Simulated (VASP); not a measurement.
# PbSe (Fm-3m) in VASP: G0W0 quasiparticle levels with PBE

Aim: the G0W0 quasiparticle levels of PbSe with PBE.

Program: VASP 6.6.1. These are calculated values, not measurements. Logs are shortened: lines on timing, memory, paths and dates and some standing lists are left out, and cuts for length are marked.

**1. The cell of the first run**

It takes space group Fm-3m (No. 225, cubic). Conventional cell: a = 6.177 Å, b = 6.177 Å, c = 6.177 Å, α = 90.00°, β = 90.00°, γ = 90.00°. Within 4.1 Å of Pb (site symmetry m-3m) lie 6 Se at 3.09 Å. Within 4.1 Å of Se (site symmetry m-3m) lie 6 Pb at 3.09 Å.

**2. G0W0 quasiparticle levels, PBE**

Contents of POSCAR:

```
PbSe
1.0
    0.0000000000      3.0887022205      3.0887022205
    3.0887022205      0.0000000000      3.0887022205
    3.0887022205      3.0887022205      0.0000000000
Pb Se
1 1
Direct
    0.0000000000      0.0000000000      0.0000000000
    0.5000000000      0.5000000000      0.5000000000
```

Contents of INCAR.step1:

```
SYSTEM = PbSe
PREC = Accurate
ENCUT = 500
EDIFF = 1E-8
ISMEAR = 0
SIGMA = 0.01
LREAL = .False.
LASPH = .True.
NELM = 80
ALGO = Normal
LWAVE = .True.
LCHARG = .False.
GGA = PE
```

Contents of INCAR.step2:

```
SYSTEM = PbSe
PREC = Accurate
ENCUT = 500
EDIFF = 1E-8
ISMEAR = 0
SIGMA = 0.01
LREAL = .False.
LASPH = .True.
NELM = 1
ALGO = Exact
LWAVE = .True.
LCHARG = .False.
GGA = PE
NBANDS = 71
LOPTICS = .True.
ISTART = 1
```

Contents of INCAR.step3:

```
SYSTEM = PbSe
PREC = Accurate
ENCUT = 500
EDIFF = 1E-8
ISMEAR = 0
SIGMA = 0.01
LREAL = .False.
LASPH = .True.
ALGO = EVGW0
LWAVE = .False.
LCHARG = .False.
GGA = PE
NELMGW = 1
NBANDS = 71
ENCUTGW = 80.0
NOMEGA = 48
PRECFOCK = Fast
ISTART = 1
NBANDSGW = 19
```

Contents of KPOINTS:

```
Automatic mesh
0
Gamma
  4 4 4
  0 0 0
```

Potentials or basis: VASP PAW PBE potentials, release 64 (Pb_d_GW, Se_GW).

Started as:

```bash
$ cat potpaw_PBE.64/Pb_d_GW/POTCAR potpaw_PBE.64/Se_GW/POTCAR > POTCAR
$ cp INCAR.step1 INCAR
$ mpirun -np 1 vasp_std > vasp.out
$ cp INCAR.step2 INCAR
$ mpirun -np 1 vasp_std > vasp.out
$ cp INCAR.step3 INCAR
$ mpirun -np 1 vasp_std > vasp.out
```

OUTCAR:

```text
SYSTEM = PbSe
   PREC = Accurate
   ENCUT = 500
   EDIFF = 1E-8
   ISMEAR = 0
   LREAL = .False.
   LASPH = .True.
   GGA = PE
   NELMGW = 1
   ENCUTGW = 80.0
   PRECFOCK = Fast
   ISTART = 1

 ion  position               nearest neighbor table
   1  0.000  0.000  0.000-
   2  0.500  0.500  0.500-

  LATTYP: Found a face centered cubic cell.
 ALAT       =     6.1774044410

  Lattice vectors:

 A1 = (   0.0000000000,   3.0887022205,   3.0887022205)
 A2 = (   3.0887022205,   0.0000000000,   3.0887022205)
 A3 = (   3.0887022205,   3.0887022205,   0.0000000000)

Analysis of symmetry for initial positions (statically):
=====================================================================
 Subroutine PRICEL returns:
 Original cell was already a primitive cell.

 Routine SETGRP: Setting up the symmetry group for a
 face centered cubic supercell.

 Subroutine GETGRP returns: Found 48 space group operations
 (whereof 48 operations were pure point group operations)
 out of a pool of 48 trial point group operations.

The static configuration has the point symmetry O_h .

Analysis of symmetry for dynamics (positions and initial velocities):
=====================================================================
 Subroutine PRICEL returns:
 Original cell was already a primitive cell.

 Routine SETGRP: Setting up the symmetry group for a
 face centered cubic supercell.

 Subroutine GETGRP returns: Found 48 space group operations
 (whereof 48 operations were pure point group operations)
 out of a pool of 48 trial point group operations.

The dynamic configuration has the point symmetry O_h .

 Subroutine INISYM returns: Found 48 space group operations
 (whereof 48 operations are pure point group operations),
 and found     1 'primitive' translations

----------------------------------------------------------------------------------------

                                     Primitive cell

  volume of cell :      58.9329

  direct lattice vectors                    reciprocal lattice vectors
     0.000000000  3.088702221  3.088702221    -0.161880286  0.161880286  0.161880286
     3.088702221  0.000000000  3.088702221     0.161880286 -0.161880286  0.161880286
     3.088702221  3.088702221  0.000000000     0.161880286  0.161880286 -0.161880286

  length of vectors
     4.368084570  4.368084570  4.368084570     0.280384881  0.280384881  0.280384881

[... 38 lines left out ...]
  0.250000  0.000000  0.000000      8.000000
  0.500000  0.000000  0.000000      4.000000
  0.250000  0.250000  0.000000      6.000000
  0.500000  0.250000  0.000000     24.000000
 -0.250000  0.250000  0.000000     12.000000
  0.500000  0.500000  0.000000      3.000000
 -0.250000  0.500000  0.250000      6.000000
   k-points           NKPTS =      8   k-points in BZ     NKDIM =     64   number of bands    NBANDS=     71
   number of dos      NEDOS =    301   number of ions     NIONS =      2
   total plane-waves  NPLWV =  32768
   dimension x,y,z NGX =    32 NGY =   32 NGZ =   32
   dimension x,y,z NGXF=    64 NGYF=   64 NGZF=   64
   ions per type =               1   1
   NGX,Y,Z   is equivalent  to a cutoff of  12.18, 12.18, 12.18 a.u.
   NGXF,Y,Z  is equivalent  to a cutoff of  24.36, 24.36, 24.36 a.u.
 SYSTEM =  PbSe
   PREC   = accura    normal or accurate (medium, high low for compatibility)
   ISTART =      1    job   : 0-new  1-cont  2-samecut
   ICHARG =      0    charge: 1-file 2-atom 10-const
   ISPIN  =      1    spin polarized calculation?
   LNONCOLLINEAR =      F non collinear calculations
   LSORBIT =      F    spin-orbit coupling
   LASPH  =      T    aspherical Exc in radial PAW
   ENCUT  =  500.0 eV  36.75 Ry    6.06 a.u.   7.96  7.96  7.96*2*pi/ulx,y,z
   NELM   =     60;   NELMIN=  2; NELMDL=  0     # of ELM steps
   EDIFF  = 0.1E-07   stopping-criterion for ELM
   LREAL  =      F    real-space projection
   EDIFFG = 0.1E-06   stopping-criterion for IOM
   NSW    =      0    number of steps for IOM
   IBRION =     -1    ionic relax: 0-MD 1-quasi-New 2-CG
   NFREE  =      0    steps in history (QN), initial steepest desc. (CG)
   ISIF   =      0    stress and relaxation
   ISYM   =      3    0-nonsym 1-usesym 2-fastsym
   POTIM  = 0.5000    time-step for ionic-motion
   TEBEG  =    0.0;   TEEND  =   0.0 temperature during run
   PSTRESS=    0.0 pullay stress
   NELECT =      22.0000    total number of electrons
   NUPDOWN=      -1.0000    fix difference up-down
   EMIN   =  10.00;   EMAX   =-10.00  energy-range for DOS
   EFERMI =   0.00;   METHOD = LEGACY
   ISMEAR =     0;   SIGMA  =   0.01  broadening in eV -4-tet -1-fermi 0-gaus
   EFERMI_NEDOS =   21; number of points for ismear=-14 and -15
   IALGO  =     38    algorithm
   IMIX   =      4    mixing-type and parameters
     AMIX     =   0.40;   BMIX     =  1.00
     AMIX_MAG =   1.60;   BMIX_MAG =  1.00
  volume/ion in A,a.u.               =      29.47       198.85
  Fermi-wavevector in a.u.,A,eV,Ry     =   1.178772  2.227555 18.905331  1.389503
  Thomas-Fermi vector in A             =   2.315095
   LORBIT       =      0    0 simple, 1 ext, 2 COOP (PROOUT), +10 PAW based schemes
   GGA     = PE    functional components
   LHFCALC =     T    Hartree Fock is set to
   PRECFOCK=fast      Normal, Fast or Accurate (Low or Medium for compatibility)
   ENCUT4O =  -1.0   cutoff for four orbital integrals eV
   NKREDX  =     1    reduce k-point grid by
   NKREDY  =     1    reduce k-point grid by
   NKREDZ  =     1    reduce k-point grid by
   AEXX    =    1.0000 exact exchange contribution
   HFSCREEN=    0.0000 screening length (either q_TF or 0.3 A-1)
   HFSCREENC=   0.0000 screening length for correlation (either q_TF or 0.3 A-1)
   ENCUTFOCK=  -1.0 apply spherical cutoff to Coloumb kernel
   IVDW    =     0    specifies the selected vdW correction
   LEPSILON=     F    determine dielectric tensor
   LRPA    =     F    only Hartree local field effects (RPA)
   LRPAFORCE           =     F    calculate RPA forces
   ENCUTGW             =  80.0    cutoff for response function in eV
   ENCUTGWSOFT         =  64.0    soft cutoff for Coulomb kernel in GW response function in eV
   ENCUTLF             =  -1.0    cutoff for local field effects
   NELMGW              =     1    number of iterations in solving QP/BSE equation
   NELMHF              =     1    number of iterations in the inner HF iteration
   NKREDLFX            =     1    NKREDLFY  =   1   NKREDLFZ  =   1
 non-spin polarized calculation
 Gauss-broadening in eV      SIGMA  =   0.01
  energy-cutoff  :      500.00
  volume of cell :       58.93
 maximum number of plane-waves:      1524
  NGX = 18; NGY = 18; NGZ = 18
   NGX = 15   NGY = 15   NGZ = 15
 maximum number of plane-waves:       113
 NGX is ok and might be reduce to    14

 QP shifts <psi_nk| G(iteration)W_0 |psi_nk>: iteration 1
 for sc-GW calculations column KS-energies equals QP-energies in previous step
 and V_xc(KS)=  KS-energies - (<T + V_ion + V_H > + <T+V_H+V_ion>^1  + <V_x>^1)

 k-point   1 :       0.0000    0.0000    0.0000
  band No.  KS-energies  QP-energies   sigma(KS)   V_xc(KS)     V^pw_x(r,r')   Z            occupation Imag(sigma)

      1    -136.5282    -163.7971     -29.3414       5.4469     -36.1633       0.7839       2.0000       1.2254
      2     -13.8356     -22.3837     -20.4888      -9.8450     -25.2333       0.8031       2.0000       1.1317
      3     -13.8356     -22.3837     -20.4888      -9.8450     -25.2333       0.8031       2.0000       1.1317
      4     -13.8356     -22.3837     -20.4888      -9.8450     -25.2333       0.8031       2.0000       1.1317
      5     -13.8306     -22.3698     -20.5292      -9.8788     -25.3213       0.8018       2.0000       1.1546
      6     -13.8306     -22.3698     -20.5292      -9.8788     -25.3213       0.8018       2.0000       1.1546
[... 159 lines left out ...]
      5     -13.8243     -22.3778     -20.5011      -9.8471     -25.2461       0.8028       2.0000       1.1313
      6     -13.7952     -22.3614     -20.5455      -9.8569     -25.2884       0.8014       2.0000       1.1259
[... 11 lines left out ...]
     18      15.4336      16.3495      -8.6833      -9.7571      -4.3183       0.8529       0.0000      -1.1603
     19      15.5548      16.6335      -7.9636      -9.2346      -3.4988       0.8488       0.0000      -1.1989
```

OUTCAR.step1:

```text
SYSTEM = PbSe
   PREC = Accurate
   ENCUT = 500
   EDIFF = 1E-8
   ISMEAR = 0
   LREAL = .False.
   LASPH = .True.
[... 345 lines left out ...]
      0.00000      0.00000      0.00000         0.000000     -0.000000      0.000000
      3.08870      3.08870      3.08870        -0.000000      0.000000     -0.000000
 -----------------------------------------------------------------------------------
    total drift:                                0.000000     -0.000000     -0.000000

  FREE ENERGIE OF THE ION-ELECTRON SYSTEM (eV)
  ---------------------------------------------------
  free  energy   TOTEN  =        -8.1818739977 eV

  energy  without entropy=       -8.1818739977  energy(sigma->0) =       -8.18187400
```

OUTCAR.step2:

```text
SYSTEM = PbSe
   PREC = Accurate
   ENCUT = 500
   EDIFF = 1E-8
[... 745 lines left out ...]
  --------------------------------------------------------------------------------------------------------------
     0.00000    43.03734    43.03734    43.03734    -0.00000    -0.00000     0.00000
     2.29086     1.45921     1.45921     1.45921    -0.00000    -0.00000     0.00000
     4.58171    -6.07514    -6.07514    -6.07514     0.00000     0.00000    -0.00000
     6.87257     1.18211     1.18211     1.18211     0.00000     0.00000     0.00000
     9.16343    -0.19817    -0.19817    -0.19817     0.00000     0.00000    -0.00000
    11.45428    -0.52121    -0.52121    -0.52121     0.00000     0.00000    -0.00000
[... 92 lines left out ...]
   224.50395     0.98857     0.98857     0.98857     0.00000     0.00000    -0.00000
   226.79481     0.98880     0.98880     0.98880     0.00000     0.00000    -0.00000
```

It took 7 min on 1 thread of Intel Xeon 8259CL, shared host; peak memory 0.62 GiB.

Results:

```
Quasiparticle gap                                   : 1.23 eV
Least direct quasiparticle gap                      : 1.23 eV
Band gap of the starting levels on the mesh         : 0.37 eV
Least direct gap of the starting levels on the mesh : 0.37 eV
```

Caveat: the k points lie up to 0.44 Å⁻¹ apart; screening cutoff and mesh are small and nothing is extrapolated, so the quasiparticle values aren't converged; spin-orbit coupling is left out, which moves the levels of the heavy elements.

Checking the settings:

The output of the VASP run above holds a warning:

```
Automatic setting of frequency mesh for GW failed. Frequency mesh
properly not suitable for determining QP energies. Consider
increasing number of kpoints.
```

The frequency grid, with NOMEGA = 48 and OMEGAMAX left to VASP, is too coarse for a Kohn–Sham gap of 0.37 eV. The warning speaks of k-points, but it appears when OMEGAMAX/NOMEGA is more than about half the Kohn–Sham gap, and a denser frequency grid ends it on the same k mesh.

The run was repeated with these lines in the INCAR, all else as before:

```
NOMEGA = 176
OMEGAMAX = 30
```

The warning no longer appears. A third run, with NOMEGA = 272, tests whether that is enough.

|  | first run | second run | third run |
| --- | --- | --- | --- |
| quasiparticle gap (eV) | 1.23 | 0.56 | 0.56 |

The coarse grid made the gap 0.67 eV too wide. Refining further doesn't move it, so about 0.56 eV is the value to keep from these settings. The k mesh, the bands and the response cutoff are unchanged, so this says nothing about their convergence.

All runs used VASP 6.6.1, the later ones in a build with local bug fixes that don't change this comparison. The second took 214 s on one core of an Intel Xeon Platinum 8375C, on a shared host.
